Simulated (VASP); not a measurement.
Crystal: ScInTeSe.

```
Sc In Te Se
1.0
     4.14850    0.01212    0.00017
    -4.12751    6.99753    0.13257
     0.00033    0.15153    8.03410
Sc In Te Se
2 2 2 2
Direct
  0.94963 0.01921 0.97540
  0.93853 0.50177 0.99707
  0.02753 0.97731 0.50595
  0.05186 0.49524 0.51524
  0.36175 0.35350 0.25237
  0.29506 0.81375 0.21531
  0.60240 0.17460 0.81710
  0.71889 0.65392 0.83064
```

The cell was built by a generator and needn't be a form met in nature.

| Item | Value |
| --- | --- |
| Program | VASP 6.6.1 |
| Task | relaxation of cell and atoms |
| Functional | PBE |
| Potentials or basis | VASP PAW PBE potentials, release 64 (Sc_sv, In_d, Te, Se) |
| Cutoff | 520 eV |
| k mesh | 6 × 6 × 3 |
| Occupations | gaussian, width 0.15 eV |
| Spin | no spin polarisation |

At the start: pressure 1.8 GPa; volume 29.19 Å³/atom.

Question: Where does the relaxation end?

Answer: Over 54 steps the energy falls by 149.7 meV/atom and the volume is 29.42 Å³/atom (+0.8 %); space group P1 (No. 1, to 0.05 Å).

The path:
```
step  energy change (eV)  largest force (eV/Å)  pressure (GPa)  volume (Å³)
   1              0.0000                3.8558            1.79       233.54
   3             -0.6469                1.0698           -1.61       243.37
   5             -0.9703                0.5137            1.50       226.71
   7             -1.1157                0.3814           -0.13       234.24
   9             -1.1564                0.1790            0.11       233.61
  11             -1.1668                0.1150           -0.16       235.16
  13             -1.1746                0.1158            0.15       233.88
  15             -1.1804                0.0955            0.11       234.06
  17             -1.1814                0.1172           -0.05       235.02
  19             -1.1831                0.0932            0.07       234.69
  21             -1.1859                0.0617            0.04       234.26
  23             -1.1860                0.0709            0.13       234.16
  25             -1.1878                0.0764           -0.14       235.69
  27             -1.1899                0.0549            0.06       235.13
  29             -1.1900                0.0537            0.06       235.17
  31             -1.1912                0.0548            0.02       235.62
  33             -1.1916                0.0718           -0.02       236.03
  35             -1.1917                0.0838           -0.09       236.18
  37             -1.1930                0.0575            0.02       235.55
  39             -1.1943                0.0339            0.01       235.62
  41             -1.1956                0.0508            0.01       235.36
  43             -1.1959                0.0486            0.07       235.10
  45             -1.1965                0.0534           -0.06       235.79
  47             -1.1966                0.0417           -0.03       235.62
  49             -1.1966                0.0407           -0.05       235.60
  51             -1.1972                0.0423            0.02       235.14
  53             -1.1978                0.0313            0.03       235.13
  54             -1.1978                0.0265           -0.04       235.36
```

Final structure:
```xyz
8
Lattice="4.0936 0.0046 -0.0213 -4.0791 7.0692 0.0272 -0.0386 0.0014 8.1280" Properties=species:S:1:pos:R:3 pbc="T T T"
Sc    4.0171    0.0186    8.0563
Sc    1.9762    3.5201    8.1188
In    0.0080    6.9931    4.0665
In   -2.0436    3.5653    4.1534
Te   -0.0282    2.3347    1.8468
Te   -2.0583    5.8980    1.7817
Se    1.9733    1.2000    6.7148
Se   -0.0693    4.7009    6.7914
```

Time and hardware: the PBE cell relaxation behind this (8 atoms in its input) needed 50 min of wall time on 4 MPI ranks of Intel Xeon Platinum 8559C (Emerald Rapids). Launch command: `mpirun -np 4 vasp_std > vasp.out`. The host was shared, so the time is rough.

Refining the calculation:

There is a warning in the output of the VASP run above:

```
You have a (more or less) 'small supercell' and for smaller cells
it is recommended to use the reciprocal-space projection scheme!
The real-space optimization is not efficient for small cells and it
is also less accurate ...
Therefore, set LREAL=.FALSE. in the INCAR file.
```

LREAL = Auto evaluates the projectors on a real-space grid. That approximation is meant to save time in large cells, and LREAL = .FALSE. avoids its error.

So the calculation was run again with this line in the INCAR, and nothing else changed:

```
LREAL = .FALSE.
```

The warning no longer appears.

|  | first run | second run |
| --- | --- | --- |
| relaxed volume per atom (Å³) | 29.42 | 29.43 |
| relaxed length of the first cell vector (Å) | 4.094 | 4.092 |

Here the values hardly move, which could only be known by checking.

Both runs used VASP 6.6.1, the later one in a build with local bug fixes. The second took 129 min on one core of an Intel Xeon 6975P-C, on a shared host.
